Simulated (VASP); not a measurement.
# CaGaSiH (P3m1) in VASP: notebook

Aim: see how the results for CaGaSiH move with the level of theory and the settings. Levels: PBEsol, PBE. Tasks: evGW quasiparticle levels, G0W0 quasiparticle levels.

Everything below comes from runs of VASP 6.6.1. Logs are shortened: lines on timing, memory, paths and dates and some standing lists are left out, and cuts for length are marked.

### Step 1. Starting point

It takes space group P3m1 (No. 156, trigonal). The conventional cell has a = 4.091 Å, b = 4.091 Å, c = 4.763 Å, α = 90.00°, β = 90.00°, γ = 120.00°. Around Ga (site symmetry 3m) lie 1 H at 1.75 Å. Ca (site symmetry 3m) has 3 H at 2.39 Å as nearest neighbours. Around Si (site symmetry 3m) lie 3 Ga at 2.43 Å. H (site symmetry 3m) has 1 Ga at 1.75 Å as nearest neighbours.

### Step 2. EvGW quasiparticle levels, PBEsol

Input file POSCAR:

```
CaGaSiH
1.0
    4.0911000000      0.0000000000      0.0000000000
   -2.0455500000      3.5429965294      0.0000000000
    0.0000000000      0.0000000000      4.7628000000
Ga Ca Si H
1 1 1 1
Direct
    0.0000000000      0.0000000000      0.5568000000
    0.3333333333      0.6666666667      0.0000000000
    0.6666666667      0.3333333333      0.4337000000
    0.0000000000      0.0000000000      0.9250000000
```

Input file INCAR.step1:

```
SYSTEM = CaGaSiH
PREC = Accurate ; ENCUT = 450
EDIFF = 1E-8 ; ISMEAR = 0
SIGMA = 0.01 ; LREAL = .False.
LASPH = .True. ; NELM = 100
ALGO = Normal ; LWAVE = .True.
LCHARG = .False. ; GGA = PS
```

Input file INCAR.step2:

```
SYSTEM = CaGaSiH
PREC = Accurate ; ENCUT = 450
EDIFF = 1E-8 ; ISMEAR = 0
SIGMA = 0.01 ; LREAL = .False.
LASPH = .True. ; NELM = 1
ALGO = Exact ; LWAVE = .True.
LCHARG = .False. ; GGA = PS
NBANDS = 440 ; LOPTICS = .True.
ISTART = 1
```

Input file INCAR.step3:

```
SYSTEM = CaGaSiH
PREC = Accurate ; ENCUT = 450
EDIFF = 1E-8 ; ISMEAR = 0
SIGMA = 0.01 ; LREAL = .False.
LASPH = .True. ; ALGO = EVGW
LWAVE = .False. ; LCHARG = .False.
GGA = PS ; NELMGW = 4
NBANDS = 440 ; ENCUTGW = 150
NOMEGA = 64 ; PRECFOCK = Fast
ISTART = 1 ; NBANDSGW = 22
```

Input file KPOINTS:

```
Automatic mesh
0
Gamma
  4 4 3
  0 0 0
```

Potentials or basis: VASP PAW PBE potentials, release 64 (Ga_d_GW, Ca_sv_GW, Si_GW, H_GW).

Launch:

```sh
cat potpaw_PBE.64/Ga_d_GW/POTCAR potpaw_PBE.64/Ca_sv_GW/POTCAR potpaw_PBE.64/Si_GW/POTCAR potpaw_PBE.64/H_GW/POTCAR > POTCAR
cp INCAR.step1 INCAR
mpirun -np 1 vasp_std > vasp.out
cp INCAR.step2 INCAR
mpirun -np 1 vasp_std > vasp.out
cp INCAR.step3 INCAR
mpirun -np 1 vasp_std > vasp.out
```

OUTCAR:

```text
SYSTEM = CaGaSiH
   PREC = Accurate
   ENCUT = 450
   EDIFF = 1E-8
   ISMEAR = 0
   LREAL = .False.
   LASPH = .True.
   GGA = PS
   NELMGW = 4
   ENCUTGW = 150
   PRECFOCK = Fast
   ISTART = 1

 ion  position               nearest neighbor table
   1  0.000  0.000  0.557-   4 1.75   3 2.43   3 2.43   3 2.43   2 3.17   2 3.17   2 3.17
   2  0.333  0.667  0.000-   4 2.39   4 2.39   4 2.39   3 3.14   3 3.14   3 3.14   1 3.17   1 3.17
                             1 3.17
   3  0.667  0.333  0.434-   1 2.43   1 2.43   1 2.43   2 3.14   2 3.14   2 3.14
   4  0.000  0.000  0.925-   1 1.75   2 2.39   2 2.39   2 2.39

  LATTYP: Found a hexagonal cell.
 ALAT       =     4.0911000000
 C/A-ratio  =     1.1641856713

  Lattice vectors:

 A1 = (   4.0911000000,   0.0000000000,   0.0000000000)
 A2 = (  -2.0455500000,   3.5429965294,   0.0000000000)
 A3 = (   0.0000000000,   0.0000000000,   4.7628000000)

Analysis of symmetry for initial positions (statically):
=====================================================================
 Subroutine PRICEL returns:
 Original cell was already a primitive cell.

 Routine SETGRP: Setting up the symmetry group for a
 hexagonal supercell.

 Subroutine GETGRP returns: Found  6 space group operations
 (whereof  6 operations were pure point group operations)
 out of a pool of 24 trial point group operations.

The static configuration has the point symmetry C_3v.

Analysis of symmetry for dynamics (positions and initial velocities):
=====================================================================
 Subroutine PRICEL returns:
 Original cell was already a primitive cell.

 Routine SETGRP: Setting up the symmetry group for a
 hexagonal supercell.

 Subroutine GETGRP returns: Found  6 space group operations
 (whereof  6 operations were pure point group operations)
 out of a pool of 24 trial point group operations.

The dynamic configuration has the point symmetry C_3v.

 Subroutine INISYM returns: Found  6 space group operations
 (whereof  6 operations are pure point group operations),
 and found     1 'primitive' translations

----------------------------------------------------------------------------------------

                                     Primitive cell

  volume of cell :      69.0356

  direct lattice vectors                    reciprocal lattice vectors
     4.091100000  0.000000000  0.000000000     0.244433038  0.141123480  0.000000000
    -2.045550000  3.542996529  0.000000000     0.000000000  0.282246960  0.000000000
     0.000000000  0.000000000  4.762800000     0.000000000  0.000000000  0.209960527

  length of vectors
     4.091100000  4.091100000  4.762800000     0.282246960  0.282246960  0.209960527

  position of ions in fractional coordinates (direct lattice)
     0.000000000  0.000000000  0.556800000
     0.333333333  0.666666667  0.000000000
     0.666666667  0.333333333  0.433700000
     0.000000000  0.000000000  0.925000000

  ion indices of the primitive-cell ions
   primitive index   ion index
                 1           1
                 2           2
                 3           3
                 4           4

----------------------------------------------------------------------------------------

 KPOINTS: Automatic mesh

Automatic generation of k-mesh.
 Grid dimensions read from file:
 generate k-points for:    4    4    3

 Generating k-lattice:

  Cartesian coordinates                     Fractional coordinates (reciprocal lattice)
     0.061108259  0.035280870  0.000000000     0.250000000 -0.000000000  0.000000000
     0.000000000  0.070561740  0.000000000     0.000000000  0.250000000  0.000000000
     0.000000000  0.000000000  0.069986842     0.000000000  0.000000000  0.333333333

  Length of vectors
     0.070561740  0.070561740  0.069986842

  Shift w.r.t. Gamma in fractional coordinates (k-lattice)
     0.000000000  0.000000000  0.000000000

 Subroutine IBZKPT returns following result:
 ===========================================

 Found      9 irreducible k-points:

 Following reciprocal coordinates:
            Coordinates               Weight
  0.000000  0.000000  0.000000      1.000000
  0.250000 -0.000000  0.000000      6.000000
  0.500000 -0.000000  0.000000      3.000000
  0.250000  0.250000  0.000000      6.000000
  0.000000  0.000000  0.333333      2.000000
  0.250000 -0.000000  0.333333      6.000000
  0.000000  0.250000  0.333333      6.000000
  0.500000 -0.000000  0.333333      6.000000
  0.250000  0.250000  0.333333     12.000000
   k-points           NKPTS =      9   k-points in BZ     NKDIM =     48   number of bands    NBANDS=    440
   number of dos      NEDOS =    301   number of ions     NIONS =      4
   total plane-waves  NPLWV =  28224
   dimension x,y,z NGX =    28 NGY =   28 NGZ =   36
   dimension x,y,z NGXF=    56 NGYF=   56 NGZF=   72
   ions per type =               1   1   1   1
   NGX,Y,Z   is equivalent  to a cutoff of  11.38, 11.38, 12.57 a.u.
   NGXF,Y,Z  is equivalent  to a cutoff of  22.76, 22.76, 25.13 a.u.
 SYSTEM =  CaGaSiH
   PREC   = accura    normal or accurate (medium, high low for compatibility)
   ISTART =      1    job   : 0-new  1-cont  2-samecut
   ICHARG =      0    charge: 1-file 2-atom 10-const
   ISPIN  =      1    spin polarized calculation?
   LNONCOLLINEAR =      F non collinear calculations
   LSORBIT =      F    spin-orbit coupling
   LASPH  =      T    aspherical Exc in radial PAW
   ENCUT  =  450.0 eV  33.07 Ry    5.75 a.u.   7.08  7.08  8.24*2*pi/ulx,y,z
   NELM   =     60;   NELMIN=  2; NELMDL=  0     # of ELM steps
   EDIFF  = 0.1E-07   stopping-criterion for ELM
   LREAL  =      F    real-space projection
   EDIFFG = 0.1E-06   stopping-criterion for IOM
   NSW    =      0    number of steps for IOM
   IBRION =     -1    ionic relax: 0-MD 1-quasi-New 2-CG
   NFREE  =      0    steps in history (QN), initial steepest desc. (CG)
   ISIF   =      0    stress and relaxation
   ISYM   =      3    0-nonsym 1-usesym 2-fastsym
   POTIM  = 0.5000    time-step for ionic-motion
   TEBEG  =    0.0;   TEEND  =   0.0 temperature during run
   PSTRESS=    0.0 pullay stress
   NELECT =      28.0000    total number of electrons
   NUPDOWN=      -1.0000    fix difference up-down
   EMIN   =  10.00;   EMAX   =-10.00  energy-range for DOS
   EFERMI =   0.00;   METHOD = LEGACY
   ISMEAR =     0;   SIGMA  =   0.01  broadening in eV -4-tet -1-fermi 0-gaus
   EFERMI_NEDOS =   21; number of points for ismear=-14 and -15
   IALGO  =     38    algorithm
   IMIX   =      4    mixing-type and parameters
     AMIX     =   0.40;   BMIX     =  1.00
     AMIX_MAG =   1.60;   BMIX_MAG =  1.00
  volume/ion in A,a.u.               =      17.26       116.47
  Fermi-wavevector in a.u.,A,eV,Ry     =   1.211815  2.289999 19.980107  1.468496
  Thomas-Fermi vector in A             =   2.347319
   LORBIT       =      0    0 simple, 1 ext, 2 COOP (PROOUT), +10 PAW based schemes
   GGA     = PS    functional components
   LHFCALC =     T    Hartree Fock is set to
   PRECFOCK=fast      Normal, Fast or Accurate (Low or Medium for compatibility)
   ENCUT4O =  -1.0   cutoff for four orbital integrals eV
   NKREDX  =     1    reduce k-point grid by
   NKREDY  =     1    reduce k-point grid by
   NKREDZ  =     1    reduce k-point grid by
   AEXX    =    1.0000 exact exchange contribution
   HFSCREEN=    0.0000 screening length (either q_TF or 0.3 A-1)
   HFSCREENC=   0.0000 screening length for correlation (either q_TF or 0.3 A-1)
   ENCUTFOCK=  -1.0 apply spherical cutoff to Coloumb kernel
   IVDW    =     0    specifies the selected vdW correction
   LEPSILON=     F    determine dielectric tensor
   LRPA    =     F    only Hartree local field effects (RPA)
   LRPAFORCE           =     F    calculate RPA forces
   ENCUTGW             = 150.0    cutoff for response function in eV
   ENCUTGWSOFT         = 120.0    soft cutoff for Coulomb kernel in GW response function in eV
   ENCUTLF             =  -1.0    cutoff for local field effects
   NELMGW              =     4    number of iterations in solving QP/BSE equation
   NELMHF              =     1    number of iterations in the inner HF iteration
   NKREDLFX            =     1    NKREDLFY  =   1   NKREDLFZ  =   1
 non-spin polarized calculation
 Gauss-broadening in eV      SIGMA  =   0.01
  energy-cutoff  :      450.00
  volume of cell :       69.04
 maximum number of plane-waves:      1508
  NGX = 16; NGY = 16; NGZ = 18
   NGX = 15   NGY = 15   NGZ = 17
 maximum number of plane-waves:       296

 QP shifts <psi_nk| G(iteration)W_0 |psi_nk>: iteration 1
 for sc-GW calculations column KS-energies equals QP-energies in previous step
 and V_xc(KS)=  KS-energies - (<T + V_ion + V_H > + <T+V_H+V_ion>^1  + <V_x>^1)

 k-point   1 :       0.0000    0.0000    0.0000
  band No.  KS-energies  QP-energies   sigma(KS)   V_xc(KS)     V^pw_x(r,r')   Z            occupation Imag(sigma)

      1     -35.5563     -36.4227     -22.1066     -20.5330     -34.3893       0.5506       2.0000       1.0070
      2     -16.7188     -18.0965     -21.8720     -19.7439     -27.7379       0.6474       2.0000       0.4280
      3     -16.5942     -17.9575     -21.9335     -19.8431     -27.8299       0.6522       2.0000       0.4162
      4     -16.5942     -17.9575     -21.9335     -19.8431     -27.8299       0.6522       2.0000       0.4162
      5      -9.5233     -11.6474     -24.8652     -21.6191     -34.9317       0.6544       2.0000       0.4382
      6      -9.4595     -11.5900     -24.9390     -21.7077     -34.9850       0.6593       2.0000       0.4242
[... 222 lines left out ...]
     21      10.8284      11.3185     -11.3290     -11.9991      -5.9896       0.7312       0.0000      -0.3546
     22      11.2869      12.3600     -13.0048     -14.5308      -7.0080       0.7032       0.0000      -0.4455

 QP shifts <psi_nk| G(iteration)W_0 |psi_nk>: iteration 2

 k-point   1 :       0.0000    0.0000    0.0000
  band No. old QP-enery  QP-energies   sigma(KS)   T+V_ion+V_H  V^pw_x(r,r')   Z            occupation Imag(sigma)

      1     -36.4227     -37.3087     -22.8866     -15.0233     -34.3893       0.5958       2.0000       0.9006
      2     -18.0965     -18.7212     -22.0446       3.0251     -27.7379       0.6769       2.0000       0.3710
      3     -17.9575     -18.5748     -22.1067       3.2489     -27.8299       0.6856       2.0000       0.3606
      4     -17.9575     -18.5748     -22.1067       3.2489     -27.8299       0.6856       2.0000       0.3606
      5     -11.6474     -12.5572     -25.0832      12.0958     -34.9317       0.6789       2.0000       0.4056
      6     -11.5900     -12.4922     -25.1567      12.2482     -34.9850       0.6843       2.0000       0.3898
[... 222 lines left out ...]
     21      11.3185      11.5032     -11.2614      22.8276      -5.9896       0.7460       0.0000      -0.2829
     22      12.3600      12.6639     -13.0316      25.8177      -7.0080       0.7131       0.0000      -0.3885

 QP shifts <psi_nk| G(iteration)W_0 |psi_nk>: iteration 3

 k-point   1 :       0.0000    0.0000    0.0000
  band No. old QP-enery  QP-energies   sigma(KS)   T+V_ion+V_H  V^pw_x(r,r')   Z            occupation Imag(sigma)

      1     -37.3087     -37.7603     -23.0262     -15.0233     -34.3893       0.6095       2.0000       0.8693
      2     -18.7212     -18.9641     -22.0991       3.0251     -27.7379       0.6886       2.0000       0.3599
      3     -18.5748     -18.8100     -22.1630       3.2489     -27.8299       0.6934       2.0000       0.3499
      4     -18.5748     -18.8100     -22.1630       3.2489     -27.8299       0.6934       2.0000       0.3499
      5     -12.5572     -12.8973     -25.1487      12.0958     -34.9317       0.6862       2.0000       0.4029
      6     -12.4922     -12.8278     -25.2257      12.2482     -34.9850       0.6915       2.0000       0.3856
[... 222 lines left out ...]
     21      11.5032      11.5568     -11.2531      22.8276      -5.9896       0.7514       0.0000      -0.2693
     22      12.6639      12.7488     -13.0355      25.8177      -7.0080       0.7182       0.0000      -0.3749

 QP shifts <psi_nk| G(iteration)W_0 |psi_nk>: iteration 4

 k-point   1 :       0.0000    0.0000    0.0000
  band No. old QP-enery  QP-energies   sigma(KS)   T+V_ion+V_H  V^pw_x(r,r')   Z            occupation Imag(sigma)

      1     -37.7603     -37.9657     -23.0715     -15.0233     -34.3893       0.6141       2.0000       0.8687
      2     -18.9641     -19.0456     -22.1076       3.0251     -27.7379       0.6883       2.0000       0.3569
      3     -18.8100     -18.8912     -22.1756       3.2489     -27.8299       0.6960       2.0000       0.3466
      4     -18.8100     -18.8912     -22.1756       3.2489     -27.8299       0.6960       2.0000       0.3466
      5     -12.8973     -13.0205     -25.1721      12.0958     -34.9317       0.6885       2.0000       0.4038
      6     -12.8278     -12.9486     -25.2506      12.2482     -34.9850       0.6924       2.0000       0.3859
[... 222 lines left out ...]
     21      11.5568      11.5716     -11.2511      22.8276      -5.9896       0.7525       0.0000      -0.2661
     22      12.7488      12.7729     -13.0355      25.8177      -7.0080       0.7206       0.0000      -0.3692
```

It took 44 min on 1 thread of Intel Xeon Platinum 8488C (Sapphire Rapids), shared host; peak memory 0.93 GiB.

What came out:

- Band gap on the k mesh, mean-field level: 0.64 eV, indirect (least direct gap 1.26 eV)
- Quasiparticle gap: 1.45 eV
- Least direct quasiparticle gap: 1.97 eV

Quasiparticle gap after each update of the energies (eV): 1.26, 1.40, 1.44, 1.45

Caveat: the k mesh is coarse (spacing up to 0.44 Å⁻¹), so the values aren't converged; screening cutoff and mesh are small and nothing is extrapolated, so the quasiparticle values aren't converged; an odd mesh through Γ misses points on the zone boundary, where band edges often lie.

(Continued in part 2 of 2.)

A second look at the settings:

There is a warning in the output of the VASP run above:

```
Automatic setting of frequency mesh for GW failed. Frequency mesh
properly not suitable for determining QP energies. Consider
increasing number of kpoints.
```

The frequency grid, with NOMEGA = 64 and OMEGAMAX left to VASP, is too coarse for a Kohn–Sham gap of 0.64 eV. The warning speaks of k-points, but it appears when OMEGAMAX/NOMEGA is more than about half the Kohn–Sham gap, and a denser frequency grid ends it on the same k mesh.

The run was repeated with these lines in the INCAR, and nothing else changed:

```
NOMEGA = 112
OMEGAMAX = 30
```

The warning no longer appears. A third run, with NOMEGA = 208, tests whether that is enough.

|  | first run | second run | third run |
| --- | --- | --- | --- |
| quasiparticle gap (eV) | 1.45 | 1.42 | 1.41 |
| least direct quasiparticle gap (eV) | 1.97 | 1.94 | 1.93 |

Here the coarse grid did little harm: the three values of the gap lie within 0.04 eV, and those of the direct gap within 0.04 eV. That could only be known by checking. The k mesh, the bands and the response cutoff are unchanged, so this says nothing about their convergence.

All runs used VASP 6.6.1, the later ones in a build with local bug fixes that don't change this comparison. The second took 75 min on one core of an Intel Xeon Platinum 8259CL, on a shared host.
